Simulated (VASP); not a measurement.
## GW on Te2Mo

How does the gap of Te2Mo change from the starting functional to GW? The cell has space group P6_3/mmc. The start is a cell from a database of measured crystal structures.

Program: VASP 6.6.1. Level of theory: PBE, no spin polarisation; plane waves and PAW (Te_GW, Mo_sv_GW), in the first sound run; inputs show where later runs differ. Results are calculated unless marked as measured.

## Step 1: The structure

Symmetry: P6_3/mmc, No. 194, hexagonal system. Conventional cell: a = 3.518 Å, b = 3.518 Å, c = 13.974 Å, α = 90.00°, β = 90.00°, γ = 120.00°. Nearest to Te lie 3 Mo at 2.72 Å. Nearest to Mo lie 6 Te at 2.72 Å. Farther neighbours and most contacts between anions are not listed.

Structure file:

```xyz
6
Lattice="3.5182 0.0000 0.0000 -1.7591 3.0469 0.0000 0.0000 0.0000 13.9736" Properties=species:S:1:pos:R:3 pbc="T T T"
Te    0.0000    2.0312    8.6776
Te    1.7591    1.0156    1.6908
Te    0.0000    2.0312   12.2828
Te    1.7591    1.0156    5.2960
Mo    0.0000    2.0312    3.4934
Mo    1.7591    1.0156   10.4802
```

## Step 2: Empty bands

The next step needs empty bands that the ground-state run didn't converge, so the Hamiltonian is diagonalised exactly for NBANDS bands, in a single step. LOPTICS writes the k-derivatives of the orbitals (WAVEDER), which give the long-wavelength limit of the screening.

Contents of INCAR:

```
SYSTEM = Te2Mo
PREC = Accurate
ENCUT = 370
ISMEAR = 0
SIGMA = 0.01
LREAL = .FALSE.
GGA = PE
NBANDS = 248
LASPH = .TRUE.
ALGO = Exact
NELM = 1
LWAVE = .TRUE.
LCHARG = .FALSE.
LOPTICS = .TRUE.
NEDOS = 1000
CSHIFT = 0.1
```

Contents of POSCAR:

```
Te2Mo
1.0
    3.5182000000      0.0000000000      0.0000000000
   -1.7591000000      3.0468505756      0.0000000000
    0.0000000000      0.0000000000     13.9736000000
Te Mo
4 2
Direct
    0.3333333333      0.6666666667      0.6210000000
    0.6666666667      0.3333333333      0.1210000000
    0.3333333333      0.6666666667      0.8790000000
    0.6666666667      0.3333333333      0.3790000000
    0.3333333333      0.6666666667      0.2500000000
    0.6666666667      0.3333333333      0.7500000000
```

Contents of KPOINTS:

```
Automatic mesh
0
Gamma
6 6 1
0 0 0
```

PAW data sets: Te_GW and Mo_sv_GW (PBE family, release 64).

Command:

```console
$ mpirun -np 8 vasp_std
```

The program printed:

```text
[banner, memory and clock lines left out]
running    8 mpi-ranks, on    1 nodes
 distrk:  each k-point on    8 cores,    1 groups
 distr:  one band on    1 cores,    8 groups

 POSCAR found type information on POSCAR TeMo
 POSCAR found :  2 types and       6 ions
|                                                                             |
|           W    W    AA    RRRRR   N    N  II  N    N   GGGG   !!!           |
|           W    W   A  A   R    R  NN   N  II  NN   N  G    G  !!!           |
|           W    W  A    A  R    R  N N  N  II  N N  N  G       !!!           |
|           W WW W  AAAAAA  RRRRR   N  N N  II  N  N N  G  GGG   !            |
|           WW  WW  A    A  R   R   N   NN  II  N   NN  G    G                |
|           W    W  A    A  R    R  N    N  II  N    N   GGGG   !!!           |
|                                                                             |
|     For optimal performance we recommend to set                             |
|       NCORE = 2 up to number-of-cores-per-socket                            |
|     NCORE specifies how many cores store one orbital (NPAR=cpu/NCORE).      |
|     This setting can greatly improve the performance of VASP for DFT.       |
|     The default, NCORE=1 might be grossly inefficient on modern             |
|     multi-core architectures or massively parallel machines. Do your [...]  |
|     Unfortunately you need to use the default for GW and RPA                |
|     calculations (for HF NCORE is supported but not extensively tested      |
|     yet).                                                                   |
|                                                                             |

 LDA part: xc-table for (Slater+PW92), standard interpolation
 found WAVECAR, reading the header
  number of bands has changed, file:    32 present:   248
  trying to continue reading WAVECAR, but it might fail
 POSCAR, INCAR and KPOINTS ok, starting setup
 FFT: planning ... GRIDC
 FFT: planning ... GRID_SOFT
 FFT: planning ... GRID
 reading WAVECAR
 random initialization beyond band           32
 the WAVECAR file was read successfully
 initial charge from wavefunction
 entering main loop
       N       E                     dE             d eps       ncg     rms          rms(c)
DIA:   1    -0.375274452408E+02   -0.37527E+02    0.00000E+00     0   0.000E+00
   1 F= -.37527445E+02 E0= -.37527445E+02  d E =-.984264E-82
 writing wavefunctions
 optical routines
 imaginary and real dielectric function
 recalculating local potential from charge density
 direction            1
 direction            2
 direction            3
```

Elapsed: 31 s, on 8 MPI ranks of Intel Xeon Platinum 8488C (Sapphire Rapids), shared host; peak memory 2.4 GiB.

The logs omit lines about the potential files and the build; timing stands in the text.

OUTCAR, selected parts (step 2):

```text
ion  position               nearest neighbor table
   1  0.333  0.667  0.621-   6 2.72   6 2.72   6 2.72   3 3.61
   2  0.667  0.333  0.121-   5 2.72   5 2.72   5 2.72   4 3.61
   3  0.333  0.667  0.879-   6 2.72   6 2.72   6 2.72   1 3.61
   4  0.667  0.333  0.379-   5 2.72   5 2.72   5 2.72   2 3.61
   5  0.333  0.667  0.250-   2 2.72   4 2.72   2 2.72   4 2.72   2 2.72   4 2.72
   6  0.667  0.333  0.750-   1 2.72   3 2.72   1 2.72   3 2.72   1 2.72   3 2.72

  LATTYP: Found a hexagonal cell.
 ALAT       =     3.5182000000
 C/A-ratio  =     3.9718037633

 Subroutine GETGRP returns: Found 24 space group operations
 (whereof 12 operations were pure point group operations)

The static configuration has the point symmetry D_3d.
 The point group associated with its full space group is D_6h.

 Found      7 irreducible k-points:

   k-points           NKPTS =      7   k-points in BZ     NKDIM =      7   number of bands    NBANDS=    248

   dimension x,y,z NGX =    24 NGY =   24 NGZ =   90
   dimension x,y,z NGXF=    48 NGYF=   48 NGZF=  180

   ENCUT  =  370.0 eV  27.19 Ry    5.21 a.u.   5.52  5.52 21.92*2*pi/ulx,y,z

   NELECT =      52.0000    total number of electrons

 k-points in reciprocal lattice and weights: Automatic mesh
   0.00000000  0.00000000  0.00000000       0.028
   0.16666667  0.00000000  0.00000000       0.167
   0.33333333  0.00000000  0.00000000       0.167
   0.50000000  0.00000000  0.00000000       0.083
   0.16666667  0.16666667  0.00000000       0.167
   0.33333333  0.16666667  0.00000000       0.333
   0.33333333  0.33333333  0.00000000       0.056

 average (electrostatic) potential at core
       1 -86.2146       2 -86.2146       3 -86.2146       4 -86.2146       5 -98.5918
       6 -98.5918

 E-fermi :   8.2615

 k-point     1 :       0.0000    0.0000    0.0000
  band No.  band energies     occupation
    ...
     22       7.0685      2.00000
     23       7.1036      2.00000
     24       7.1036      2.00000
     25       7.8056      2.00000
     26       8.1273      2.00000
     27      11.0283      0.00000
     28      11.0283      0.00000
     29      11.1605      0.00000
     30      11.1605      0.00000
     31      11.2559      0.00000
    ...

 k-point     2 :       0.1667    0.0000    0.0000
  band No.  band energies     occupation
    ...
     22       6.6663      2.00000
     23       6.8946      2.00000
     24       7.1298      2.00000
     25       7.6813      2.00000
     26       7.8507      2.00000
     27       9.9289      0.00000
     28      10.1940      0.00000
     29      10.2218      0.00000
     30      10.4596      0.00000
     31      10.5128      0.00000
    ...

 k-point     3 :       0.3333    0.0000    0.0000
  band No.  band energies     occupation
    ...
     22       6.8207      2.00000
     23       6.8308      2.00000
     24       7.0527      2.00000
     25       7.2200      2.00000
     26       7.3648      2.00000
     27       9.2409      0.00000
     28       9.6185      0.00000
     29       9.8397      0.00000
     30       9.8520      0.00000
     31      10.2982      0.00000
    ...

  Total        2.2427309      2.2427309      3.3171610     -0.0000000      0.0000000      0.0000000
  in kB       23.9887582     23.9887582     35.4811053     -0.0000000      0.0000000      0.0000000
  external PRESSURE =      27.8195406 kB  Pullay stress =       0.0000000 kB

  energy-cutoff  :      370.00
  volume of cell :      149.79
      direct lattice vectors                 reciprocal lattice vectors
     3.518200000  0.000000000  0.000000000     0.284236257  0.164103880  0.000000000
    -1.759100000  3.046850576  0.000000000     0.000000000  0.328207759  0.000000000
     0.000000000  0.000000000 13.973600000     0.000000000  0.000000000  0.071563520

 POSITION                                       TOTAL-FORCE (eV/Angst)
 -----------------------------------------------------------------------------------
     -0.00000      2.03123      8.67761        -0.000000     -0.000000     -0.131377
      1.75910      1.01562      1.69081        -0.000000      0.000000     -0.131377
     -0.00000      2.03123     12.28279         0.000000     -0.000000      0.131377
      1.75910      1.01562      5.29599         0.000000      0.000000      0.131377
     -0.00000      2.03123      3.49340        -0.000000      0.000000     -0.000000
      1.75910      1.01562     10.48020         0.000000     -0.000000     -0.000000
 -----------------------------------------------------------------------------------
    total drift:                               -0.000001      0.000000     -0.000000

  FREE ENERGIE OF THE ION-ELECTRON SYSTEM (eV)
  ---------------------------------------------------
  free  energy   TOTEN  =       -37.5274452408 eV

  energy  without entropy=      -37.5274452408  energy(sigma->0) =      -37.52744524

 plasma frequency squared (from intraband transitions) (eV^2)
  --------------------------------------------------------------------------------------
       0.000       0.000      -0.000
       0.000       0.000      -0.000
      -0.000      -0.000       0.000

[... 3 further parts left out ...]
```

The gap is read on the k-mesh alone, so it is an upper bound where the band edges lie off the mesh.

A gap read on the k-mesh alone can miss the band edges.

This step gave:

```yaml
gap_on_the_k_mesh: 0.8204 eV
least_direct_gap_on_the_k_mesh: 1.040 eV
```

WAVECAR now holds 248 bands for 52 electrons. Its independent-particle dielectric tensor has xx, yy, zz = 21.7, 21.7, 17.0 on this mesh, which isn't tested for convergence in mesh or bands and lacks local fields.

## Step 3: G0W0, ENCUTGW 80, bands in the sums 248

This step: G0W0 on PBE, no spin polarisation; plane waves and PAW (Te_GW, Mo_sv_GW) (VASP 6.6.1).

G0W0 keeps orbitals and screening fixed and shifts each of the lowest NBANDSGW levels once.

Contents of INCAR:

```
SYSTEM = Te2Mo
PREC = Accurate
ENCUT = 370
ISMEAR = 0
SIGMA = 0.01
LREAL = .FALSE.
GGA = PE
NBANDS = 248
LASPH = .TRUE.
ALGO = EVGW0
NELMGW = 1
ENCUTGW = 80
NOMEGA = 48
PRECFOCK = Fast
NBANDSGW = 40
LWAVE = .FALSE.
LCHARG = .FALSE.
```

POSCAR is that of step 2.

KPOINTS is that of step 2.

Command:

```console
$ mpirun -np 8 vasp_std
```

The program printed:

```text
[banner, memory and clock lines left out]
running    8 mpi-ranks, on    1 nodes
 distrk:  each k-point on    8 cores,    1 groups
 distr:  one band on    1 cores,    8 groups

 POSCAR found type information on POSCAR TeMo
 POSCAR found :  2 types and       6 ions
 [... a notice as in an earlier step ...]

|                                                                             |
|           W    W    AA    RRRRR   N    N  II  N    N   GGGG   !!!           |
|           W    W   A  A   R    R  NN   N  II  NN   N  G    G  !!!           |
|           W    W  A    A  R    R  N N  N  II  N N  N  G       !!!           |
|           W WW W  AAAAAA  RRRRR   N  N N  II  N  N N  G  GGG   !            |
|           WW  WW  A    A  R   R   N   NN  II  N   NN  G    G                |
|           W    W  A    A  R    R  N    N  II  N    N   GGGG   !!!           |
|                                                                             |
|     The default for ENCUTGWSOFT is different in this version of VASP.       |
|     please manually set ENCUTGWSOFT =80 in the INCAR file.                  |
|                                                                             |

 LDA part: xc-table for (Slater+PW92), standard interpolation
 found WAVECAR, reading the header
 POSCAR, INCAR and KPOINTS ok, starting setup
 FFT: planning ... GRIDC
 FFT: planning ... GRID_SOFT
 FFT: planning ... GRID
 reading WAVECAR
 the WAVECAR file was read successfully
 initial charge from wavefunction
 available memory per node:     58.97 GB, setting MAXMEM to     60386

 The Fermi energy was updated, please check that it is located mid-gap
 values below the HOMO (VB) or above the LUMO (CB) will cause erroneous energies
 E-fermi :   8.5375

 calculate exact exchange contribution
 the WAVEDER file was read successfully
|                                                                             |
|           W    W    AA    RRRRR   N    N  II  N    N   GGGG   !!!           |
|           W    W   A  A   R    R  NN   N  II  NN   N  G    G  !!!           |
|           W    W  A    A  R    R  N N  N  II  N N  N  G       !!!           |
|           W WW W  AAAAAA  RRRRR   N  N N  II  N  N N  G  GGG   !            |
|           WW  WW  A    A  R   R   N   NN  II  N   NN  G    G                |
|           W    W  A    A  R    R  N    N  II  N    N   GGGG   !!!           |
|                                                                             |
|     Automatic setting of frequency mesh for GW failed. Frequency mesh       |
|     properly not suitable for determining QP energies. Consider             |
|     increasing number of kpoints.                                           |
|                                                                             |

energies w=
    0.000    0.000    0.896    0.000    1.788    0.000    2.673    0.000
    3.548    0.000    4.411    0.000    5.260    0.000    6.094    0.000
    6.912    0.000    7.716    0.000    8.505    0.000    9.282    0.000
[... 5 lines left out ...]
   28.289    0.000   29.887    0.000   31.673    0.000   33.689    0.000
   35.992    0.000   38.658    0.000   41.791    0.000   45.532    0.000
   50.091    0.000   55.774    0.000   63.062    0.000   72.746    0.000
   86.229    0.000  106.251    0.000  139.000    0.000  202.005    0.000
 responsefunction array rank=     272
 LDA part: xc-table for (Slater+PW92), standard interpolation

 min. memory requirement per mpi rank    243.8 MB, per node   1950.2 MB

 allocating   6 responsefunctions rank=   272
 shmem allocating  48 responsefunctions rank=   272
 response function shared by NCSHMEM nodes    1
 Doing            6  frequencies on each core in blocks of           48
NQ=   1    0.0000    0.0000    0.0000,
|.........|.........|.........|.........|.........|.........|.........|.........
 performed        554000 updates of chi_q(r,r)
[... 22 lines left out ...]
|.........|.........|.........|.........|.........|.........|.........|.........
 performed       6118000 updates of chi_q(r,r)
 total number of BLAS operations       2981.32 Gflops
 resolving degeneracies of screened two electron integrals

 calculate QP shifts <psi_nk| G(iteration)W_0 |psi_nk>: iteration 1
 entering main loop
```

Elapsed: 3.5 min, on 8 MPI ranks; peak memory 2.4 GiB.

From OUTCAR (step 3):

```text
 Found      7 irreducible k-points:

   k-points           NKPTS =      7   k-points in BZ     NKDIM =     36   number of bands    NBANDS=    248

   NELECT =      52.0000    total number of electrons

 E-fermi :   8.5375

 QP shifts <psi_nk| G(iteration)W_0 |psi_nk>: iteration 1
 for sc-GW calculations column KS-energies equals QP-energies in previous step
 and V_xc(KS)=  KS-energies - (<T + V_ion + V_H > + <T+V_H+V_ion>^1  + <V_x>^1)
 k-point   1 :       0.0000    0.0000    0.0000
  band No.  KS-energies  QP-energies   sigma(KS)   V_xc(KS)     V^pw_x(r,r')   Z            occupation Imag(sigma)
    ...
     23       7.1036       7.3498     -15.4203     -15.7494     -16.6593       0.7481       2.0000       0.2261
     24       7.1036       7.3498     -15.4203     -15.7494     -16.6593       0.7481       2.0000       0.2261
     25       7.8056       7.5701     -11.5414     -11.2391     -12.8467       0.7788       2.0000       0.2078
     26       8.1273       8.3832     -14.9840     -15.3273     -15.6014       0.7452       2.0000       0.1504
     27      11.0283      11.5395     -12.0865     -12.7504      -8.6068       0.7700       0.0000      -0.3130
     28      11.0283      11.5395     -12.0865     -12.7504      -8.6068       0.7700       0.0000      -0.3130
     29      11.1605      11.6656     -11.9857     -12.6405      -8.4355       0.7713       0.0000      -0.3240
     30      11.1605      11.6656     -11.9857     -12.6405      -8.4355       0.7713       0.0000      -0.3240
    ...

 k-point   2 :       0.1667    0.0000    0.0000
  band No.  KS-energies  QP-energies   sigma(KS)   V_xc(KS)     V^pw_x(r,r')   Z            occupation Imag(sigma)
    ...
     23       6.8946       6.8093     -12.8353     -12.7240     -14.2608       0.7663       2.0000       0.2387
     24       7.1298       7.3036     -14.6535     -14.8875     -15.8012       0.7430       2.0000       0.2362
     25       7.6813       7.8871     -14.6427     -14.9185     -15.5301       0.7462       2.0000       0.1881
     26       7.8507       7.6461     -11.5478     -11.2853     -12.7864       0.7795       2.0000       0.1982
     27       9.9289      10.4730     -12.8395     -13.5555      -9.3428       0.7600       0.0000      -0.2969
     28      10.1940      10.8319     -13.2267     -14.0614      -9.7733       0.7642       0.0000      -0.2761
     29      10.2218      10.7770     -13.2526     -13.9865      -9.6193       0.7565       0.0000      -0.3277
     30      10.4596      11.0782     -13.3246     -14.1360      -9.8161       0.7623       0.0000      -0.2892
    ...

 k-point   3 :       0.3333    0.0000    0.0000
  band No.  KS-energies  QP-energies   sigma(KS)   V_xc(KS)     V^pw_x(r,r')   Z            occupation Imag(sigma)
    ...
     23       6.8308       6.9316     -14.0304     -14.1651     -15.2950       0.7478       2.0000       0.2601
     24       7.0527       7.1742     -14.2014     -14.3641     -15.3858       0.7467       2.0000       0.2402
     25       7.2200       7.2293     -13.3798     -13.3919     -14.7168       0.7577       2.0000       0.2335
     26       7.3648       7.4276     -13.8037     -13.8867     -15.0592       0.7557       2.0000       0.2230
     27       9.2409       9.8734     -14.3699     -15.2220     -10.8562       0.7424       0.0000      -0.2775
     28       9.6185      10.2310     -14.3085     -15.1286     -10.9645       0.7468       0.0000      -0.2775
     29       9.8397      10.4883     -14.5889     -15.4608     -10.8511       0.7438       0.0000      -0.3248
     30       9.8520      10.4577     -14.1528     -14.9607     -10.7435       0.7497       0.0000      -0.2928
    ...

[... 8 parts as in an earlier step ...]

[... 4 further parts left out ...]
```

This step gave:

* quasiparticle gap on the mesh: 1.077 eV
* smallest direct quasiparticle gap on the mesh: 1.450 eV
* gap of the starting orbitals on the mesh: 0.8204 eV

GW takes the gap from 0.820 to 1.077 eV. Spin-orbit coupling is left out. The value holds for 248 bands, ENCUTGW = 80 eV and this mesh, and isn't shown to be converged in them. VASP warns that the automatic setting of its frequency mesh failed and advises more k points, so the value is in doubt.

## Rerun on a finer frequency grid

Before these numbers are used, one warning in the log of the run of step 3 needs an answer:

```text
|     Automatic setting of frequency mesh for GW failed. Frequency mesh       |
|     properly not suitable for determining QP energies. Consider             |
|     increasing number of kpoints.                                           |
```

With NOMEGA = 48 and the range left to VASP, the grid reaches 202 eV, and near 10 eV its points lie 0.77 eV apart. Its first step, 0.90 eV, is too large beside a starting gap of 0.82 eV. The warning suggests more k points, but the grid itself can be refined on the same mesh. Unless CSHIFT is set, fewer frequencies also mean a wider broadening of the response, and a wide broadening shifts the quasiparticle levels.

The cure is more frequencies, with the end of the grid's dense part (OMEGAMAX) set by hand. CSHIFT is fixed as well, or the broadening would change with every grid. After a fresh ground state and empty bands, the GW step runs with these changes:

```diff
-NOMEGA = 48
+NOMEGA = 384
+MAXMEM = 1400
+OMEGAMAX = 30
+CSHIFT = 0.2
```

MAXMEM only caps each rank's memory. Started by `mpirun -np 8 vasp_std`, it gives these band edges in OUTCAR:

```text
 k-point   1 :       0.0000    0.0000    0.0000
  band No.  KS-energies  QP-energies   sigma(KS)   V_xc(KS)     V^pw_x(r,r')   Z            occupation Imag(sigma)
    ...
     26       8.1273       8.4109     -14.9356     -15.3273     -15.6014       0.7240       2.0000       0.0207
    ...
 k-point   5 :       0.1667    0.1667    0.0000
  band No.  KS-energies  QP-energies   sigma(KS)   V_xc(KS)     V^pw_x(r,r')   Z            occupation Imag(sigma)
    ...
     27       8.9477       9.3543     -13.2555     -13.8101     -10.0100       0.7329       0.0000      -0.0391
```

All runs of the test:

| run | NOMEGA | OMEGAMAX (eV) | CSHIFT (eV) | spacing near 10 eV (eV) | grid warning | gap (eV) | wall time |
| --- | --- | --- | --- | --- | --- | --- | --- |
| first run | 48 | default | default | 0.77 | yes | 1.077 | 3.5 min |
| the same again | 48 | default | default | 0.77 | yes | 1.077 | 3.5 min |
| test | 192 | 30 | 0.4 | 0.30 | no | 0.956 | 3.9 min |
| test | 192 | 30 | 0.2 | 0.30 | no | 0.942 | 4.1 min |
| rerun | 384 | 30 | 0.2 | 0.15 | no | 0.943 | 4.4 min |

Doubling the grid from 192 to 384 points moves the gap by 1 meV, and the warning is gone. Halving the broadening from 0.4 to 0.2 eV moves it by 14 meV. The rerun is thus converged in the frequency integration to about 0.02 eV. The first run was on 8 MPI ranks of Intel Xeon Platinum 8488C (Sapphire Rapids), shared host. The new runs used another build of VASP 6.6.1, on 8 MPI ranks of AMD EPYC (Zen 4) in a virtual machine, shared host.

The quasiparticle gap on this mesh is 0.94 eV, not 1.08 eV: the first grid put it 0.13 eV (14 %) too high. The GW correction to the starting gap is +0.12 eV in place of +0.26 eV. The smallest direct gap goes from 1.45 to 1.31 eV. Anything else that rests on VASP's first quasiparticle levels still carries the first grid's error. The reruns keep the bands, response cutoff and k mesh of the first, so they say nothing about convergence in those.

(Part 1 of 3 ends here.)

[Lines on the potential files, build, host, timing and source positions are cut from VASP's logs without a mark.]

[Logs are printed without paths, hosts, clocks, repeated set-up lines and the standing remarks that a program may print on its own settings, such as how far it seeks lower states.]

[Hosts, paths, dates, database ids (printed as entryN), source tags and the programs' standing remarks are cut or masked in the printed files.]

[Pressures printed for these runs are not shown converged in the cutoff: they can be off by several GPa and have the wrong sign.]

[In band tables of VASP the shares of atoms and orbitals are scaled to a sum of 1 inside the atoms' spheres.]
